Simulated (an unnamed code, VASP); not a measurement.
# HfO2: VASP beside the unnamed code

Aim: how closely do two programs agree when they are given the same cell, functional and k mesh? The cell is taken from a series of runs on this material, whose earlier steps may have relaxed, scaled, displaced or heated it; both programs get it as it stands.

Program: the unnamed code. Level of theory: plane waves, with VASP 6.6.1 beside it; PBE. Results are calculated unless marked as measured.

## Step 1: The starting structure

The cell holds 3 atoms: 1 Hf and 2 O. Cell: a = 3.149 Å, b = 3.126 Å, c = 28.700 Å, α = 90.0°, β = 90.0°, γ = 120.2°. Vacuum lies along c.

## Step 2: VASP: zone-centre phonons, PBE, pair 1

Second derivatives magnify differences that forces hide, and they need a tight electronic threshold.

Lines of VASP's logs that name or quote its potential files are left out.

Input file INCAR:

```
SYSTEM = HfO2
PREC = Accurate
ENCUT = 600
EDIFF = 1E-08
NELM = 120
ISMEAR = 0
SIGMA = 0.01
LREAL = .FALSE.
ALGO = Normal
GGA = PE
NBANDS = 17
LASPH = .TRUE.
LORBIT = 11
LWAVE = .FALSE.
LCHARG = .FALSE.
ISIF = 2
LDIPOL = .TRUE.
IDIPOL = 3
DIPOL = 0.5 0.5 0.348
LVHAR = .TRUE.
IBRION = 8
GGA_COMPAT = .FALSE.
EFERMI = MIDGAP
NELMDL = -8
KPAR = 2
```

Input file POSCAR:

```
HfO2
1.0
    3.1493265394      0.0000000000      0.0000000000
   -1.5746632697      2.7003928594      0.0000000000
    0.0000000000      0.0000000000     28.7000000000
Hf O
1 2
Direct
    0.3331550984      0.6663101969      0.3484320557
    0.6667557841      0.3335115682      0.3889542649
    0.6667557841      0.3335115682      0.3079098466
```

Input file KPOINTS:

```
Automatic mesh
0
Gamma
12 12 1
0 0 0
```

Potentials, in the order of the species: Hf_pv and O (PBE family, release 64).

Command:

```sh
$ mpirun -np 2 vasp_std
```

Numbers of over 12 decimals in the logs are rounded to 6 here.

What it wrote:

```text
[banner, memory and clock lines left out]
running    2 mpi-ranks, on    1 nodes
 distrk:  each k-point on    1 cores,    2 groups
 distr:  one band on    1 cores,    1 groups

 POSCAR found type information on POSCAR HfO
 POSCAR found :  2 types and       3 ions
 LDA part: xc-table for (Slater+PW92), standard interpolation
 POSCAR, INCAR and KPOINTS ok, starting setup
 FFT: planning ... GRIDC
 FFT: planning ... GRID_SOFT
 FFT: planning ... GRID
 WAVECAR not read
 entering main loop
       N       E                     dE             d eps       ncg     rms          rms(c)
DAV:   1     0.148980320792E+03    0.14898E+03   -0.10839E+04  1806   0.107E+03
DAV:   2    -0.124497714640E+02   -0.16143E+03   -0.15558E+03  1992   0.222E+02
DAV:   3    -0.334144352544E+02   -0.20965E+02   -0.20891E+02  1809   0.833E+01
DAV:   4    -0.337628325896E+02   -0.34840E+00   -0.34732E+00  2258   0.120E+01
DAV:   5    -0.337658837724E+02   -0.30512E-02   -0.30477E-02  1972   0.109E+00
DAV:   6    -0.337659538414E+02   -0.70069E-04   -0.70037E-04  2181   0.158E-01
DAV:   7    -0.337659563457E+02   -0.25044E-05   -0.25034E-05  2051   0.272E-02
DAV:   8    -0.337659564517E+02   -0.10595E-06   -0.10586E-06  2203   0.540E-03    0.481E+01
DAV:   9    -0.284251685128E+02    0.53408E+01   -0.26698E+01  1626   0.351E+01    0.456E+01
DAV:  10    -0.281932553296E+02    0.23191E+00   -0.16724E+00  1773   0.947E+00    0.322E+01
DAV:  11    -0.281597628269E+02    0.33493E-01   -0.38291E-01  1826   0.552E+00    0.862E+00
DAV:  12    -0.281364269061E+02    0.23336E-01   -0.50013E-02  1640   0.177E+00    0.144E+00
DAV:  13    -0.281364006864E+02    0.26220E-04   -0.39244E-03  2162   0.451E-01    0.564E-01
DAV:  14    -0.281363791271E+02    0.21559E-04   -0.12258E-04  1994   0.806E-02    0.245E-01
[...]
DAV:  23    -0.281367054306E+02   -0.53390E-05   -0.20884E-07  1962   0.107E-03    0.202E-04
DAV:  24    -0.281367072261E+02   -0.17955E-05   -0.30086E-08  1854   0.424E-04    0.222E-04
DAV:  25    -0.281367077966E+02   -0.57051E-06   -0.48090E-09  1677   0.208E-04    0.981E-05
DAV:  26    -0.281367082211E+02   -0.42449E-06   -0.60268E-09  1633   0.206E-04    0.107E-04
DAV:  27    -0.281367082579E+02   -0.36786E-07    0.24516E-10  1511   0.625E-05    0.640E-06
DAV:  28    -0.281367082730E+02   -0.15121E-07    0.35115E-10  1024   0.348E-05    0.231E-05
DAV:  29    -0.281367082849E+02   -0.11890E-07    0.38012E-10  1171   0.317E-05    0.431E-06
DAV:  30    -0.281367082874E+02   -0.25391E-08    0.40487E-10  1043   0.162E-05
   1 F= -.28136708E+02 E0= -.28136708E+02  d E =0.000000E+00
 Linear response reoptimize wavefunctions to high precision
DAV:   1    -0.281367082865E+02    0.94064E-09    0.41319E-10  1252   0.690E-06
DAV:   2    -0.281367082864E+02    0.56389E-10    0.40911E-10   810   0.189E-06
 Linear response DOF=           6
 Linear response progress:
  Degree of freedom:   1/  6
       N       E                     dE             d eps       ncg     rms          rms(c)
RMM:   1    -0.217888459803E+00   -0.21789E+00    0.27710E+00  2939   0.103E+01
RMM:   2    -0.211321624185E+00    0.65668E-02   -0.26234E-02  3909   0.118E+00    0.103E+00
RMM:   3    -0.210895633685E+00    0.42599E-03   -0.69679E-04  4738   0.180E-01    0.583E-01
RMM:   4    -0.210143368325E+00    0.75227E-03   -0.16308E-04  5260   0.981E-02    0.188E-01
RMM:   5    -0.209906537308E+00    0.23683E-03   -0.15699E-04  5311   0.333E-02    0.239E-02
RMM:   6    -0.209912856833E+00   -0.63195E-05   -0.40344E-05  5259   0.116E-02    0.217E-02
RMM:   7    -0.209908581025E+00    0.42758E-05   -0.23688E-05  5793   0.307E-03    0.193E-02
RMM:   8    -0.209895838142E+00    0.12743E-04   -0.52844E-06  5119   0.235E-03    0.824E-03
RMM:   9    -0.209898394774E+00   -0.25566E-05   -0.13920E-05  5319   0.809E-04    0.236E-03
RMM:  10    -0.209897981114E+00    0.41366E-06   -0.44046E-06  5807   0.300E-04    0.115E-03
RMM:  11    -0.209897872422E+00    0.10869E-06   -0.24082E-06  5426   0.135E-04    0.953E-05
RMM:  12    -0.209897948969E+00   -0.76547E-07   -0.11081E-06  5736   0.694E-05    0.167E-04
RMM:  13    -0.209897968349E+00   -0.19380E-07   -0.45090E-07  5768   0.413E-05    0.622E-05
RMM:  14    -0.209897992741E+00   -0.24392E-07   -0.20517E-07  5244   0.313E-05    0.547E-05
[...]
RMM:  12    -0.209252346025E+00   -0.25586E-08   -0.12557E-06  3232   0.759E-05    0.792E-05
RMM:  13    -0.209252366982E+00   -0.20957E-07   -0.73469E-07  3419   0.436E-05    0.821E-06
RMM:  14    -0.209252383224E+00   -0.16242E-07   -0.38536E-07  3061   0.312E-05    0.810E-06
RMM:  15    -0.209252399154E+00   -0.15930E-07   -0.22244E-07  2889   0.260E-05    0.842E-06
RMM:  16    -0.209252397253E+00    0.19014E-08   -0.11728E-07  2850   0.235E-05    0.582E-06
RMM:  17    -0.209252395529E+00    0.17242E-08   -0.84235E-08  2846   0.189E-05    0.606E-06
 first order change of Fermi-energy   0.38750E+00
 force on displaced ion       1 direction 2 :  -0.000 -12.276   0.000
 Linear response progress:
  Degree of freedom:   3/  6
       N       E                     dE             d eps       ncg     rms          rms(c)
RMM:   1    -0.301671946845E+00   -0.30167E+00    0.21706E+00  1984   0.914E+00
RMM:   2    -0.300216028601E+00    0.14559E-02   -0.35055E-02  2300   0.124E+00    0.476E-01
[...]
RMM:  23    -0.286244615098E+00   -0.34060E-07    0.20039E-07  2771   0.323E-05    0.227E-06
RMM:  24    -0.286244700081E+00   -0.84982E-07    0.21231E-08  2775   0.307E-05    0.123E-06
RMM:  25    -0.286244744657E+00   -0.44576E-07    0.30689E-07  2766   0.280E-05    0.883E-07
RMM:  26    -0.286244811867E+00   -0.67210E-07   -0.11241E-07  2606   0.281E-05    0.839E-07
RMM:  27    -0.286244815610E+00   -0.37427E-08    0.30240E-07  2247   0.266E-05    0.805E-07
RMM:  28    -0.286244823925E+00   -0.83147E-08   -0.73509E-08  2420   0.268E-05    0.267E-07
 first order change of Fermi-energy   0.88081E-01
 force on displaced ion       1 direction 3 :   0.000   0.002 -33.264
 Linear response progress:
  Degree of freedom:   4/  6
       N       E                     dE             d eps       ncg     rms          rms(c)
RMM:   1    -0.360773136281E+00   -0.36077E+00    0.30587E-01  5790   0.382E+00
RMM:   2    -0.357641775920E+00    0.31314E-02   -0.83358E-03  3833   0.622E-01    0.592E-01
RMM:   3    -0.358934830149E+00   -0.12931E-02   -0.73619E-04  3847   0.179E-01    0.356E-01
RMM:   4    -0.361299075121E+00   -0.23642E-02   -0.70282E-04  3757   0.183E-01    0.302E-02
RMM:   5    -0.360963111509E+00    0.33596E-03   -0.41327E-05  4160   0.364E-02    0.205E-02
RMM:   6    -0.360850788249E+00    0.11232E-03   -0.36029E-06  4286   0.127E-02    0.107E-02
RMM:   7    -0.360856830134E+00   -0.60419E-05   -0.33353E-07  4458   0.353E-03    0.630E-03
RMM:   8    -0.360855686666E+00    0.11435E-05    0.12202E-07  4758   0.105E-03    0.402E-03
RMM:   9    -0.360858689554E+00   -0.30029E-05    0.24905E-07  4587   0.664E-04    0.160E-03
RMM:  10    -0.360859922414E+00   -0.12329E-05    0.25972E-07  4658   0.504E-04    0.277E-04
RMM:  11    -0.360859030609E+00    0.89180E-06    0.21178E-07  4433   0.135E-04    0.496E-05
RMM:  12    -0.360859115172E+00   -0.84563E-07    0.68340E-08  5022   0.602E-05    0.359E-05
RMM:  13    -0.360859165549E+00   -0.50377E-07    0.60337E-08  4905   0.392E-05    0.169E-05
RMM:  14    -0.360859190344E+00   -0.24795E-07    0.23761E-08  4639   0.363E-05    0.130E-05
RMM:  15    -0.360859204016E+00   -0.13672E-07    0.21276E-08  4381   0.339E-05    0.117E-06
RMM:  16    -0.360859202764E+00    0.12523E-08    0.22609E-08  3369   0.329E-05    0.815E-07
 first order change of Fermi-energy   0.79306E-04
 force on displaced ion       2 direction 1 :  -1.805   0.047  -0.003
 Linear response progress:
  Degree of freedom:   5/  6
       N       E                     dE             d eps       ncg     rms          rms(c)
RMM:   1    -0.361537160582E+00   -0.36154E+00    0.29583E-01  3325   0.382E+00
RMM:   2    -0.357496080427E+00    0.40411E-02   -0.87288E-03  2211   0.632E-01    0.594E-01
RMM:   3    -0.358799450728E+00   -0.13034E-02   -0.77118E-04  2255   0.180E-01    0.358E-01
RMM:   4    -0.361171499257E+00   -0.23720E-02   -0.69532E-04  2160   0.182E-01    0.299E-02
RMM:   5    -0.360836642559E+00    0.33486E-03   -0.41873E-05  2407   0.361E-02    0.206E-02
RMM:   6    -0.360723914766E+00    0.11273E-03   -0.36441E-06  2462   0.127E-02    0.108E-02
RMM:   7    -0.360727408280E+00   -0.34935E-05   -0.47084E-07  2610   0.346E-03    0.714E-03
RMM:   8    -0.360727377191E+00    0.31089E-07   -0.82610E-08  2679   0.159E-03    0.383E-03
RMM:   9    -0.360729022491E+00   -0.16453E-05    0.11340E-10  2648   0.778E-04    0.121E-03
RMM:  10    -0.360731606011E+00   -0.25835E-05   -0.81252E-09  2706   0.477E-04    0.513E-04
RMM:  11    -0.360731893786E+00   -0.28778E-06    0.47620E-10  2766   0.114E-04    0.644E-05
RMM:  12    -0.360731441990E+00    0.45180E-06   -0.24288E-09  2492   0.737E-05    0.612E-05
RMM:  13    -0.360731472597E+00   -0.30608E-07   -0.15994E-08  2763   0.498E-05    0.291E-05
RMM:  14    -0.360731502760E+00   -0.30163E-07    0.33312E-08  2676   0.389E-05    0.707E-06
RMM:  15    -0.360731488589E+00    0.14171E-07    0.17959E-08  2601   0.354E-05    0.200E-06
RMM:  16    -0.360731484669E+00    0.39202E-08    0.22756E-08  2529   0.369E-05    0.214E-06
 first order change of Fermi-energy  -0.16887E+00
 force on displaced ion       2 direction 2 :   0.000  -1.860  -0.194
 Linear response progress:
  Degree of freedom:   6/  6
       N       E                     dE             d eps       ncg     rms          rms(c)
RMM:   1    -0.416306103986E+00   -0.41631E+00    0.23176E-01  3556   0.402E+00
RMM:   2    -0.389881344737E+00    0.26425E-01   -0.12719E-02  2387   0.776E-01    0.734E-01
RMM:   3    -0.390287314691E+00   -0.40597E-03   -0.72863E-03  2211   0.460E-01    0.475E-01
RMM:   4    -0.390418126265E+00   -0.13081E-03   -0.36653E-03  2225   0.338E-01    0.293E-01
RMM:   5    -0.390832756883E+00   -0.41463E-03   -0.80104E-04  2286   0.159E-01    0.390E-02
RMM:   6    -0.390709606927E+00    0.12315E-03   -0.25014E-05  2437   0.296E-02    0.339E-02
RMM:   7    -0.390721571504E+00   -0.11965E-04   -0.39154E-06  2493   0.138E-02    0.104E-02
RMM:   8    -0.390730982270E+00   -0.94108E-05    0.10805E-07  2550   0.369E-03    0.506E-03
RMM:   9    -0.390745156989E+00   -0.14175E-04   -0.36524E-07  2551   0.271E-03    0.216E-03
RMM:  10    -0.390764377277E+00   -0.19220E-04   -0.59619E-07  2718   0.252E-03    0.919E-04
RMM:  11    -0.390772435894E+00   -0.80586E-05   -0.41674E-07  2752   0.134E-03    0.799E-04
RMM:  12    -0.390775850578E+00   -0.34147E-05   -0.49543E-07  2784   0.171E-03    0.721E-04
RMM:  13    -0.390773382375E+00    0.24682E-05   -0.23087E-06  2837   0.802E-04    0.481E-04
RMM:  14    -0.390770231226E+00    0.31511E-05   -0.33627E-06  2812   0.414E-04    0.203E-04
[...]
RMM:  21    -0.390765369290E+00   -0.58587E-07   -0.16562E-07  2605   0.524E-05    0.122E-06
RMM:  22    -0.390765390168E+00   -0.20878E-07   -0.18548E-07  2385   0.412E-05    0.860E-07
RMM:  23    -0.390765440648E+00   -0.50480E-07   -0.14328E-07  2513   0.436E-05    0.339E-07
RMM:  24    -0.390765444359E+00   -0.37108E-08   -0.14055E-07  1975   0.389E-05    0.283E-07
RMM:  25    -0.390765451251E+00   -0.68922E-08   -0.12377E-07  2152   0.393E-05    0.228E-07
RMM:  26    -0.390765454769E+00   -0.35186E-08   -0.13681E-07  1844   0.388E-05    0.167E-07
RMM:  27    -0.390765455209E+00   -0.43942E-09   -0.12912E-07  1674   0.387E-05    0.117E-07
RMM:  28    -0.390765456356E+00   -0.11474E-08   -0.13476E-07  1767   0.388E-05    0.700E-08
 first order change of Fermi-energy  -0.23986E+01
 force on displaced ion       2 direction 3 :   0.000  -0.196 -19.046
 Linear response finished
```

Parts of OUTCAR (step 2):

```text
ion  position               nearest neighbor table
   1  0.333  0.666  0.348-   3 2.14   2 2.14   3 2.15   3 2.15   2 2.15   2 2.15
   2  0.667  0.334  0.389-   1 2.14   1 2.15   1 2.15
   3  0.667  0.334  0.308-   1 2.14   1 2.15   1 2.15

  LATTYP: Found a base centered orthorhombic cell.
 ALAT       =     3.1493265394
 B/A-ratio  =     1.7149017897
 C/A-ratio  =     9.1130594560

 Subroutine GETGRP returns: Found  4 space group operations
 (whereof  2 operations were pure point group operations)

The static configuration has the point symmetry C_1h.
 The point group associated with its full space group is C_2v.

 Found     43 irreducible k-points:

   k-points           NKPTS =     43   k-points in BZ     NKDIM =     43   number of bands    NBANDS=     17

   dimension x,y,z NGX =    28 NGY =   28 NGZ =  240
   dimension x,y,z NGXF=    56 NGYF=   56 NGZF=  480

   ENCUT  =  600.0 eV  44.10 Ry    6.64 a.u.   6.29  6.24 57.32*2*pi/ulx,y,z

   NELECT =      22.0000    total number of electrons

 k-points in reciprocal lattice and weights: Automatic mesh
   0.00000000  0.00000000  0.00000000       0.007
   0.08333333  0.00000000  0.00000000       0.028
   0.16666667  0.00000000  0.00000000       0.028
   0.25000000  0.00000000  0.00000000       0.028
   0.33333333  0.00000000  0.00000000       0.028
   0.41666667 -0.00000000  0.00000000       0.028
   0.50000000  0.00000000  0.00000000       0.014
   0.00000000  0.08333333  0.00000000       0.014
   0.08333333  0.08333333  0.00000000       0.028
[...]
0.16666667  0.41666667  0.00000000       0.014
   0.00000000  0.50000000  0.00000000       0.007

 dipolmoment           0.000000      0.000000     -0.000000 electrons x Angstroem

 average (electrostatic) potential at core
       1 -48.1461       2 -80.2735       3 -80.2734

  Total       -1.4213424     -0.9651571     -0.4417963      0.0000000      0.0000000      0.0000000
  in kB       -9.3300241     -6.3355170     -2.9000542      0.0000000      0.0000000      0.0000000
  external PRESSURE =      -6.1885318 kB  Pullay stress =       0.0000000 kB

  energy-cutoff  :      600.00
  volume of cell :      244.08
      direct lattice vectors                 reciprocal lattice vectors
     3.149326539  0.000000000  0.000000000     0.317528204  0.185158244  0.000000000
    -1.574663270  2.700392859  0.000000000     0.000000000  0.370316488  0.000000000
     0.000000000  0.000000000 28.700000000     0.000000000  0.000000000  0.034843206

 POSITION                                       TOTAL-FORCE (eV/Angst)
 -----------------------------------------------------------------------------------
     -0.00000      1.79930     10.00000         0.000000      0.003394      0.000000
      1.57466      0.90061     11.16299         0.000000     -0.001697     -0.154221
      1.57466      0.90061      8.83701         0.000000     -0.001697      0.154221
 -----------------------------------------------------------------------------------
    total drift:                                0.000001     -0.000005     -0.000134

 Eigenvectors and eigenvalues of the dynamical matrix
 ----------------------------------------------------

   1 f  =   20.400149 THz   128.177919 2PiTHz  680.475740 cm-1    84.368201 meV
             X         Y         Z           dx          dy          dz
     -0.000000  1.799299 10.000000    -0.000000    0.003239    0.000000
      1.574663  0.900612 11.162987     0.000000   -0.005542   -0.707081
      1.574663  0.900612  8.837013     0.000000   -0.005542    0.707081

   2 f  =   14.592784 THz    91.689169 2PiTHz  486.762893 cm-1    60.350880 meV
             X         Y         Z           dx          dy          dz
     -0.000000  1.799299 10.000000    -0.000000    0.000000    0.468913
      1.574663  0.900612 11.162987     0.000000   -0.010352   -0.624462
      1.574663  0.900612  8.837013     0.000000    0.010352   -0.624462

   3 f  =   10.522583 THz    66.115340 2PiTHz  350.995593 cm-1    43.517888 meV
             X         Y         Z           dx          dy          dz
     -0.000000  1.799299 10.000000    -0.000000   -0.389575   -0.000000
      1.574663  0.900612 11.162987     0.000000    0.651214   -0.005996
      1.574663  0.900612  8.837013     0.000000    0.651214    0.005996

   4 f  =   10.453456 THz    65.680999 2PiTHz  348.689748 cm-1    43.231999 meV
             X         Y         Z           dx          dy          dz
     -0.000000  1.799299 10.000000    -0.389723    0.000000    0.000000
      1.574663  0.900612 11.162987     0.651197   -0.000000    0.000000
      1.574663  0.900612  8.837013     0.651197   -0.000000   -0.000000

   5 f/i=    0.002070 THz     0.013004 2PiTHz    0.069038 cm-1     0.008560 meV
             X         Y         Z           dx          dy          dz
     -0.000000  1.799299 10.000000     0.920932    0.000000    0.000000
      1.574663  0.900612 11.162987     0.275576    0.000000   -0.000000
      1.574663  0.900612  8.837013     0.275576    0.000000    0.000000

   6 f/i=    0.003909 THz     0.024560 2PiTHz    0.130386 cm-1     0.016166 meV
             X         Y         Z           dx          dy          dz
     -0.000000  1.799299 10.000000     0.000000   -0.920989   -0.000000
      1.574663  0.900612 11.162987     0.000000   -0.275481    0.000049
      1.574663  0.900612  8.837013     0.000000   -0.275481   -0.000049

   7 f/i=    1.276647 THz     8.021410 2PiTHz   42.584361 cm-1     5.279785 meV
             X         Y         Z           dx          dy          dz
     -0.000000  1.799299 10.000000    -0.000000   -0.000000    0.883183
      1.574663  0.900612 11.162987    -0.000000    0.013820    0.331365
      1.574663  0.900612  8.837013    -0.000000   -0.013820    0.331365

   8 f/i=    6.097250 THz    38.310153 2PiTHz  203.382377 cm-1    25.216190 meV
             X         Y         Z           dx          dy          dz
     -0.000000  1.799299 10.000000    -0.000000   -0.000000   -0.010400
      1.574663  0.900612 11.162987     0.000000    0.706896   -0.015623
      1.574663  0.900612  8.837013    -0.000000   -0.706896   -0.015623

   9 f/i=    6.125816 THz    38.489635 2PiTHz  204.335215 cm-1    25.334326 meV
             X         Y         Z           dx          dy          dz
     -0.000000  1.799299 10.000000     0.000000   -0.000000    0.000000
      1.574663  0.900612 11.162987    -0.707107    0.000000   -0.000000
      1.574663  0.900612  8.837013     0.707107   -0.000000   -0.000000

 ELASTIC MODULI CONTR FROM IONIC RELAXATION (kBar)
 Direction    XX          YY          ZZ          XY          YZ          ZX
 --------------------------------------------------------------------------------
 XX         -17.0213    -16.8530    -91.3345     -0.0000      0.0000     -0.0000
 YY         -16.8530    -18.4781    -92.3824     -0.0000     -0.0000     -0.0000
 ZZ         -91.3345    -92.3824   -492.2152     -0.0000      0.0000     -0.0000
 XY          -0.0000     -0.0000     -0.0000     -0.3852      0.0000      0.0000
 YZ           0.0000     -0.0000      0.0000      0.0000     -0.0326     -0.0000
 ZX          -0.0000     -0.0000     -0.0000      0.0000     -0.0000      0.0000
 --------------------------------------------------------------------------------

 vacuum level on the upper side and lower side of the slab         1.652         1.652
```

The gap is read on the k-mesh alone, so it is an upper bound where the band edges lie off the mesh. Energies printed during the response cycles are not total energies of the cell. Harder data sets than Hf_pv exist (the GW ones), and pressures, volumes and forces can shift noticeably with them.

## A fault in the set-up: the dipole correction in a response run

The input of VASP's phonon run in step 2 combines linear response (IBRION = 8) with the dipole correction (LDIPOL). VASP doesn't warn of that, but in this version the combination can spoil the modes that move atoms along the normal. The modes show it: a free slab can be moved in any direction at no cost, so three of them must be zero, yet only two lie within 10 cm⁻¹ of zero.

The rerun leaves the dipole correction out. Changes to INCAR:

```diff
-LDIPOL = .TRUE.
-IDIPOL = 3
-DIPOL = 0.5 0.5 0.348
-LVHAR = .TRUE.
-KPAR = 2
+KPAR = 8
```

KPAR shares the k points among the ranks. The runs of the test:

| run | LDIPOL |
| --- | --- |
| first run | on |
| rerun | off |
| finite displacements | on |

The modes in cm⁻¹, with imaginary ones negative and each column sorted, so that a row need not be the same vibration throughout:

| no. | first run | rerun | finite displacements |
| --- | --- | --- | --- |
| 1 | -204.3 | -204.3 | -204.7 |
| 2 | -203.4 | -203.3 | -203.2 |
| 3 | -42.6 | -0.1 | -0.1 |
| 4 | -0.1 | -0.1 | -0.1 |
| 5 | -0.1 | 0.1 | 0.0 |
| 6 | 348.7 | 348.7 | 348.8 |
| 7 | 351.0 | 351.0 | 351.0 |
| 8 | 486.8 | 524.4 | 530.1 |
| 9 | 680.5 | 679.9 | 679.9 |

Finite displacements (IBRION = 6) are an independent check, and do work with the dipole correction. Row by row, the rerun and that check differ by at most 5.8 cm⁻¹. Differences are taken before rounding. The first run was on 2 MPI ranks of AMD EPYC 7R43 (Zen 3), shared host. The new runs used another build of VASP 6.6.1, on 8 MPI ranks of AMD EPYC (Zen 4) in a virtual machine, shared host.

Row by row, the first run and the rerun differ most at no. 3 (-42.6 against -0.1 cm⁻¹) and no. 8 (486.8 against 524.4 cm⁻¹). The new values replace the first ones. The other numbers above are still those of the first settings.

(Part 1 of 2 ends here.)

[Lines on the potential files, build, host, timing and source positions are cut from VASP's logs without a mark.]

[Logs are printed without paths, hosts, clocks, repeated set-up lines and the standing remarks that a program may print on its own settings, such as how far it seeks lower states.]

[Hosts, paths, dates, database ids (printed as entryN), source tags and the programs' standing remarks are cut or masked in the printed files.]

[VASP runs that did not converge can be left out without a line of their own.]
